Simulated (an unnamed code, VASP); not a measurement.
## InTe in two plane-wave programs

Wanted: the spread between two codes on one cell, functional and k mesh. The cell is taken from a series of runs on this material, whose earlier steps may have relaxed, scaled, displaced or heated it; both programs get it as it stands.

Main program and level: unnamed code; plane waves, with VASP 6.6.1 beside it; PBE.

### Step 1. The structure

The cell holds 4 atoms: 2 In and 2 Te. Cell: a = 4.252 Å, b = 4.351 Å, c = 34.500 Å, α = 90.0°, β = 90.0°, γ = 119.3°. Vacuum lies along c.

### Step 2. VASP: zone-centre phonons, PBE

Second derivatives magnify differences that forces hide, and they need a tight electronic threshold.

Lines of VASP's logs that name or quote its potential files are left out.

Contents of INCAR:

```
SYSTEM = InTe
PREC = Accurate
ENCUT = 500
EDIFF = 1E-08
NELM = 120
ISMEAR = 0
SIGMA = 0.01
LREAL = .FALSE.
ALGO = Normal
GGA = PE
NBANDS = 25
LORBIT = 11
LWAVE = .FALSE.
LCHARG = .FALSE.
ISIF = 2
LDIPOL = .TRUE.
IDIPOL = 3
DIPOL = 0.5 0.5 0.319
LVHAR = .TRUE.
IBRION = 8
LASPH = .TRUE.
GGA_COMPAT = .FALSE.
EFERMI = MIDGAP
NELMDL = -8
KPAR = 2
```

Contents of POSCAR:

```
InTe
1.0
    4.2517421618      0.0000000000      0.0000000000
   -2.1258710809      3.7959966211      0.0000000000
    0.0000000000      0.0000000000     34.5000080000
In Te
2 2
Direct
    0.3351515521      0.6703031042      0.3596779491
    0.3351515521      0.6703031042      0.2780030624
    0.6648484479      0.3296968958      0.4007769543
    0.6648484479      0.3296968958      0.2369040572
```

Contents of KPOINTS:

```
Automatic mesh
0
Gamma
9 9 1
0 0 0
```

Potentials, in the order of the species: In_d and Te (PBE family, release 64).

Launch:

```bash
$ mpirun -np 2 vasp_std
```

Numbers of over 12 decimals in the logs are rounded to 6 here.

What it wrote:

```text
[banner, memory and clock lines left out]
running    2 mpi-ranks, on    1 nodes
 distrk:  each k-point on    1 cores,    2 groups
 distr:  one band on    1 cores,    1 groups

 POSCAR found type information on POSCAR InTe
 POSCAR found :  2 types and       4 ions
 LDA part: xc-table for (Slater+PW92), standard interpolation
 POSCAR, INCAR and KPOINTS ok, starting setup
 FFT: planning ... GRIDC
 FFT: planning ... GRID_SOFT
 FFT: planning ... GRID
 WAVECAR not read
 entering main loop
       N       E                     dE             d eps       ncg     rms          rms(c)
DAV:   1     0.278518335591E+03    0.27852E+03   -0.13981E+04  1418   0.109E+03
DAV:   2     0.126755095600E+02   -0.26584E+03   -0.26220E+03  1508   0.272E+02
DAV:   3    -0.120021594591E+02   -0.24678E+02   -0.24586E+02  1632   0.109E+02
DAV:   4    -0.129162342060E+02   -0.91407E+00   -0.91365E+00  1636   0.252E+01
DAV:   5    -0.129412788581E+02   -0.25045E-01   -0.25044E-01  2009   0.377E+00
DAV:   6    -0.129420240762E+02   -0.74522E-03   -0.74521E-03  1932   0.526E-01
DAV:   7    -0.129420514371E+02   -0.27361E-04   -0.27361E-04  2011   0.958E-02
DAV:   8    -0.129420526212E+02   -0.11841E-05   -0.11839E-05  1884   0.179E-02    0.732E+00
DAV:   9    -0.127619469702E+02    0.18011E+00   -0.39595E-01  1610   0.776E+00    0.471E+00
DAV:  10    -0.127482451035E+02    0.13702E-01   -0.30363E-01  1863   0.400E+00    0.108E+00
DAV:  11    -0.127428725798E+02    0.53725E-02   -0.27257E-02  1712   0.184E+00    0.739E-01
DAV:  12    -0.127429956903E+02   -0.12311E-03   -0.34792E-03  1675   0.358E-01    0.296E-01
DAV:  13    -0.127431933365E+02   -0.19765E-03   -0.57419E-04  1666   0.159E-01    0.627E-02
DAV:  14    -0.127432714309E+02   -0.78094E-04   -0.15379E-04  1499   0.653E-02    0.374E-02
[...]
DAV:  24    -0.127435589620E+02   -0.52636E-06   -0.28264E-08  1199   0.473E-04    0.106E-04
DAV:  25    -0.127435598061E+02   -0.84409E-06   -0.84735E-09  1048   0.238E-04    0.657E-05
DAV:  26    -0.127435602955E+02   -0.48942E-06   -0.28392E-09  1051   0.203E-04    0.504E-05
DAV:  27    -0.127435606045E+02   -0.30897E-06   -0.21055E-09   989   0.175E-04    0.620E-05
DAV:  28    -0.127435606484E+02   -0.43955E-07    0.23733E-09  1123   0.754E-05    0.240E-05
DAV:  29    -0.127435606665E+02   -0.18024E-07    0.25667E-09   870   0.525E-05    0.123E-05
DAV:  30    -0.127435606805E+02   -0.14045E-07    0.25812E-09   941   0.453E-05    0.353E-06
DAV:  31    -0.127435606831E+02   -0.25780E-08    0.26318E-09   871   0.360E-05
   1 F= -.12743561E+02 E0= -.12743561E+02  d E =0.000000E+00
 Linear response reoptimize wavefunctions to high precision
DAV:   1    -0.127435606842E+02   -0.10996E-08    0.26416E-09   892   0.181E-05
DAV:   2    -0.127435606841E+02    0.70941E-10    0.26465E-09   757   0.122E-05
DAV:   3    -0.127435606840E+02    0.74579E-10    0.26428E-09   689   0.762E-06
 Linear response DOF=           6
 Linear response progress:
  Degree of freedom:   1/  6
       N       E                     dE             d eps       ncg     rms          rms(c)
RMM:   1    -0.231650080959E+00   -0.23165E+00   -0.12297E-01  2955   0.417E+00
RMM:   2    -0.234174434904E+00   -0.25244E-02   -0.15301E-02  3404   0.891E-01    0.923E-02
RMM:   3    -0.234213145382E+00   -0.38710E-04   -0.18511E-03  3703   0.287E-01    0.416E-02
RMM:   4    -0.234081729513E+00    0.13142E-03   -0.16967E-04  3865   0.997E-02    0.269E-02
RMM:   5    -0.234054748362E+00    0.26981E-04   -0.26792E-05  3816   0.364E-02    0.542E-03
RMM:   6    -0.234039347386E+00    0.15401E-04   -0.34709E-06  3977   0.142E-02    0.161E-03
RMM:   7    -0.234035982319E+00    0.33651E-05   -0.20338E-07  4008   0.505E-03    0.735E-04
RMM:   8    -0.234033690734E+00    0.22916E-05    0.17111E-07  3996   0.229E-03    0.216E-04
RMM:   9    -0.234033806655E+00   -0.11592E-06    0.17712E-07  4287   0.102E-03    0.172E-04
RMM:  10    -0.234033834611E+00   -0.27956E-07    0.23132E-07  4202   0.532E-04    0.655E-05
RMM:  11    -0.234033844560E+00   -0.99493E-08    0.11766E-07  4170   0.297E-04    0.774E-05
RMM:  12    -0.234033846846E+00   -0.22856E-08    0.90498E-08  4331   0.170E-04    0.825E-05
 first order change of Fermi-energy  -0.25535E-04
 force on displaced ion       1 direction 1 :  -4.186   0.001  -0.000
 Linear response progress:
  Degree of freedom:   2/  6
       N       E                     dE             d eps       ncg     rms          rms(c)
RMM:   1    -0.232060175098E+00   -0.23206E+00   -0.12697E-01  1806   0.413E+00
RMM:   2    -0.234521775781E+00   -0.24616E-02   -0.14990E-02  2063   0.882E-01    0.941E-02
RMM:   3    -0.234556872573E+00   -0.35097E-04   -0.18202E-03  2257   0.288E-01    0.433E-02
RMM:   4    -0.234428466748E+00    0.12841E-03   -0.17252E-04  2354   0.977E-02    0.276E-02
RMM:   5    -0.234400273016E+00    0.28194E-04   -0.31945E-05  2335   0.364E-02    0.581E-03
RMM:   6    -0.234386240269E+00    0.14033E-04   -0.87589E-06  2423   0.141E-02    0.177E-03
RMM:   7    -0.234384475849E+00    0.17644E-05   -0.34045E-06  2450   0.503E-03    0.112E-03
RMM:   8    -0.234381411567E+00    0.30643E-05   -0.15159E-06  2325   0.229E-03    0.283E-04
RMM:   9    -0.234381483292E+00   -0.71725E-07   -0.47773E-07  2569   0.985E-04    0.233E-04
RMM:  10    -0.234381347249E+00    0.13604E-06   -0.32921E-07  2634   0.496E-04    0.212E-04
[...]
RMM:   8    -0.245461355181E+00    0.20947E-04   -0.32045E-05  2488   0.295E-02    0.167E-02
RMM:   9    -0.245473072843E+00   -0.11718E-04   -0.50757E-06  2472   0.109E-02    0.235E-02
RMM:  10    -0.245422998332E+00    0.50075E-04   -0.12190E-05  2260   0.166E-02    0.188E-02
RMM:  11    -0.245429558401E+00   -0.65601E-05   -0.28105E-06  2344   0.641E-03    0.136E-02
RMM:  12    -0.245449456297E+00   -0.19898E-04   -0.24189E-06  2071   0.512E-03    0.201E-03
RMM:  13    -0.245459753331E+00   -0.10297E-04   -0.16266E-06  2313   0.336E-03    0.542E-03
RMM:  14    -0.245457399393E+00    0.23539E-05    0.27096E-07  2174   0.163E-03    0.297E-03
RMM:  15    -0.245459170278E+00   -0.17709E-05    0.79553E-08  2334   0.155E-03    0.185E-03
RMM:  16    -0.245460595871E+00   -0.14256E-05    0.19155E-07  2425   0.103E-03    0.979E-04
RMM:  17    -0.245461693406E+00   -0.10975E-05   -0.52641E-07  2327   0.567E-04    0.544E-04
RMM:  18    -0.245463952586E+00   -0.22592E-05   -0.65046E-08  2318   0.499E-04    0.128E-04
RMM:  19    -0.245464112853E+00   -0.16027E-06   -0.14453E-07  2296   0.240E-04    0.190E-04
RMM:  20    -0.245464165049E+00   -0.52196E-07   -0.10145E-08  2241   0.273E-04    0.842E-05
RMM:  21    -0.245464159310E+00    0.57391E-08    0.21081E-08  2472   0.119E-04    0.839E-05
 first order change of Fermi-energy   0.42292E+00
 force on displaced ion       1 direction 3 :   0.000   0.134  -6.012
 Linear response progress:
  Degree of freedom:   4/  6
       N       E                     dE             d eps       ncg     rms          rms(c)
RMM:   1    -0.467719597809E-01   -0.46772E-01    0.54237E-02  3941   0.102E+00
RMM:   2    -0.449706866466E-01    0.18013E-02    0.68651E-04  3393   0.408E-01    0.941E-02
RMM:   3    -0.455770656791E-01   -0.60638E-03   -0.12580E-03  3895   0.151E-01    0.415E-02
RMM:   4    -0.456820043145E-01   -0.10494E-03   -0.10065E-04  3842   0.553E-02    0.267E-02
RMM:   5    -0.457411445567E-01   -0.59140E-04   -0.11390E-05  3796   0.211E-02    0.761E-03
RMM:   6    -0.457477303154E-01   -0.65858E-05   -0.19259E-06  3812   0.760E-03    0.322E-03
RMM:   7    -0.457441435902E-01    0.35867E-05   -0.28260E-07  3709   0.321E-03    0.610E-04
RMM:   8    -0.457452909353E-01   -0.11473E-05   -0.44194E-08  3978   0.100E-03    0.533E-04
RMM:   9    -0.457452752635E-01    0.15672E-07    0.14018E-07  4325   0.348E-04    0.662E-04
RMM:  10    -0.457456539673E-01   -0.37870E-06   -0.17813E-07  3603   0.210E-04    0.492E-04
RMM:  11    -0.457456320401E-01    0.21927E-07    0.18407E-07  3211   0.120E-04    0.290E-04
RMM:  12    -0.457456292021E-01    0.28380E-08   -0.72511E-08  4081   0.556E-05    0.262E-04
 first order change of Fermi-energy  -0.14854E-03
 force on displaced ion       3 direction 1 :  -4.253  -0.003   0.001
 Linear response progress:
  Degree of freedom:   5/  6
       N       E                     dE             d eps       ncg     rms          rms(c)
RMM:   1    -0.472632264279E-01   -0.47263E-01    0.55961E-02  2366   0.104E+00
RMM:   2    -0.453627704823E-01    0.19005E-02    0.57709E-04  2077   0.415E-01    0.973E-02
RMM:   3    -0.459864776195E-01   -0.62371E-03   -0.13011E-03  2398   0.152E-01    0.435E-02
RMM:   4    -0.460958661818E-01   -0.10939E-03   -0.10974E-04  2346   0.571E-02    0.263E-02
RMM:   5    -0.461602035481E-01   -0.64337E-04   -0.14112E-05  2304   0.232E-02    0.635E-03
RMM:   6    -0.461584510282E-01    0.17525E-05   -0.19191E-06  2337   0.745E-03    0.342E-03
RMM:   7    -0.461541585426E-01    0.42925E-05   -0.31278E-07  2274   0.327E-03    0.513E-04
RMM:   8    -0.461558951120E-01   -0.17366E-05   -0.27486E-08  2454   0.104E-03    0.648E-04
RMM:   9    -0.461560622437E-01   -0.16713E-06    0.41409E-07  2498   0.388E-04    0.525E-04
RMM:  10    -0.461559235474E-01    0.13870E-06    0.20424E-07  2031   0.248E-04    0.125E-04
RMM:  11    -0.461560843173E-01   -0.16077E-06   -0.75470E-08  2246   0.106E-04    0.720E-05
RMM:  12    -0.461560929962E-01   -0.86789E-08   -0.44147E-08  2521   0.483E-05    0.335E-05
 first order change of Fermi-energy   0.85235E-02
 force on displaced ion       3 direction 2 :   0.000  -4.230   0.123
 Linear response progress:
  Degree of freedom:   6/  6
       N       E                     dE             d eps       ncg     rms          rms(c)
RMM:   1    -0.123795844023E+00   -0.12380E+00   -0.76777E-02  2673   0.495E+00
RMM:   2    -0.798716284142E-01    0.43924E-01   -0.17164E-01  2073   0.281E+00    0.255E-01
RMM:   3    -0.664290648050E-01    0.13443E-01   -0.86683E-03  2045   0.103E+00    0.805E-02
RMM:   4    -0.663093842077E-01    0.11968E-03   -0.10464E-03  1995   0.306E-01    0.463E-02
RMM:   5    -0.663142805832E-01   -0.48964E-05   -0.28338E-04  2381   0.105E-01    0.441E-02
RMM:   6    -0.663329808532E-01   -0.18700E-04   -0.11214E-04  2088   0.520E-02    0.348E-02
RMM:   7    -0.663675642124E-01   -0.34583E-04   -0.44853E-05  2316   0.181E-02    0.128E-02
RMM:   8    -0.664016696235E-01   -0.34105E-04    0.72096E-06  2265   0.236E-02    0.799E-03
RMM:   9    -0.664182142459E-01   -0.16545E-04   -0.64543E-06  2113   0.740E-03    0.101E-02
RMM:  10    -0.664627993167E-01   -0.44585E-04   -0.71930E-06  2189   0.570E-03    0.855E-03
RMM:  11    -0.664563956329E-01    0.64037E-05   -0.29919E-06  2042   0.410E-03    0.127E-03
RMM:  12    -0.664590246967E-01   -0.26291E-05   -0.12680E-06  2239   0.194E-03    0.190E-03
RMM:  13    -0.664740367892E-01   -0.15012E-04   -0.15770E-06  2101   0.230E-03    0.622E-04
RMM:  14    -0.664889648458E-01   -0.14928E-04   -0.15762E-06  2141   0.142E-03    0.905E-04
[...]
RMM:  19    -0.664945703418E-01    0.62755E-06    0.92109E-08  2108   0.331E-04    0.215E-04
RMM:  20    -0.664941623000E-01    0.40804E-06   -0.20967E-07  2133   0.182E-04    0.121E-04
RMM:  21    -0.664938408821E-01    0.32142E-06    0.23120E-07  2351   0.878E-05    0.127E-04
RMM:  22    -0.664936364589E-01    0.20442E-06   -0.16909E-08  2077   0.972E-05    0.244E-05
RMM:  23    -0.664934032348E-01    0.23322E-06    0.89470E-09  2183   0.650E-05    0.393E-05
RMM:  24    -0.664933471410E-01    0.56094E-07    0.13090E-08  2270   0.349E-05    0.960E-06
RMM:  25    -0.664932642920E-01    0.82849E-07    0.62100E-08  2336   0.226E-05    0.226E-06
RMM:  26    -0.664932545553E-01    0.97367E-08   -0.28766E-08  2227   0.144E-05    0.312E-06
 first order change of Fermi-energy  -0.28956E+00
 force on displaced ion       3 direction 3 :  -0.000   0.112  -7.349
 Linear response finished
```

### Correction: the dipole correction in a response run

The input of VASP's phonon run in step 2 combines linear response (IBRION = 8) with the dipole correction (LDIPOL). VASP doesn't warn of that, but in this version the combination can spoil the modes that move atoms along the normal. The modes show it: a free slab can be moved in any direction at no cost, so three of them must be zero, yet only two lie within 10 cm⁻¹ of zero.

The rerun leaves the dipole correction out. Changes to INCAR:

```diff
-LDIPOL = .TRUE.
-IDIPOL = 3
-DIPOL = 0.5 0.5 0.319
-LVHAR = .TRUE.
-KPAR = 2
+KPAR = 8
```

KPAR shares the k points among the ranks. Before and after:

| run | LDIPOL |
| --- | --- |
| first run | on |
| rerun | off |
| finite displacements | on |

The modes in cm⁻¹, with imaginary ones negative and each column sorted, so that a row need not be the same vibration throughout:

| no. | first run | rerun | finite displacements |
| --- | --- | --- | --- |
| 1 | -88.1 | -0.3 | -0.2 |
| 2 | -0.3 | -0.3 | -0.2 |
| 3 | -0.2 | -0.2 | -0.1 |
| 4 | 32.0 | 32.0 | 31.6 |
| 5 | 32.7 | 32.7 | 32.3 |
| 6 | 81.0 | 80.9 | 80.9 |
| 7 | 132.9 | 133.0 | 132.9 |
| 8 | 133.9 | 133.9 | 133.8 |
| 9 | 137.6 | 137.6 | 137.5 |
| 10 | 137.9 | 137.9 | 137.8 |
| 11 | 147.6 | 157.8 | 158.0 |
| 12 | 198.2 | 198.3 | 198.4 |

Finite displacements (IBRION = 6) are an independent check, and do work with the dipole correction. Row by row, the rerun and that check differ by at most 0.5 cm⁻¹. Differences are taken before rounding. The first run was on 2 MPI ranks of Intel Xeon Platinum 8375C at 2.90GHz (Ice Lake), shared host. The new runs used another build of VASP 6.6.1, on 8 MPI ranks of AMD EPYC (Zen 3) in a virtual machine, shared host.

Row by row, the first run and the rerun differ most at no. 1 (-88.1 against -0.3 cm⁻¹) and no. 11 (147.6 against 157.8 cm⁻¹). These values supersede the first ones. Other numbers and conclusions above still rest on the first settings, and may be off too.

(Part 1 of 2 ends here.)

[Lines on the potential files, build, host, timing and source positions are cut from VASP's logs without a mark.]

[Logs are printed without paths, hosts, clocks, repeated set-up lines and the standing remarks that a program may print on its own settings, such as how far it seeks lower states.]

[Hosts, paths, dates, database ids (printed as entryN), source tags and the programs' standing remarks are cut or masked in the printed files.]

[VASP runs that did not converge can be left out without a line of their own.]
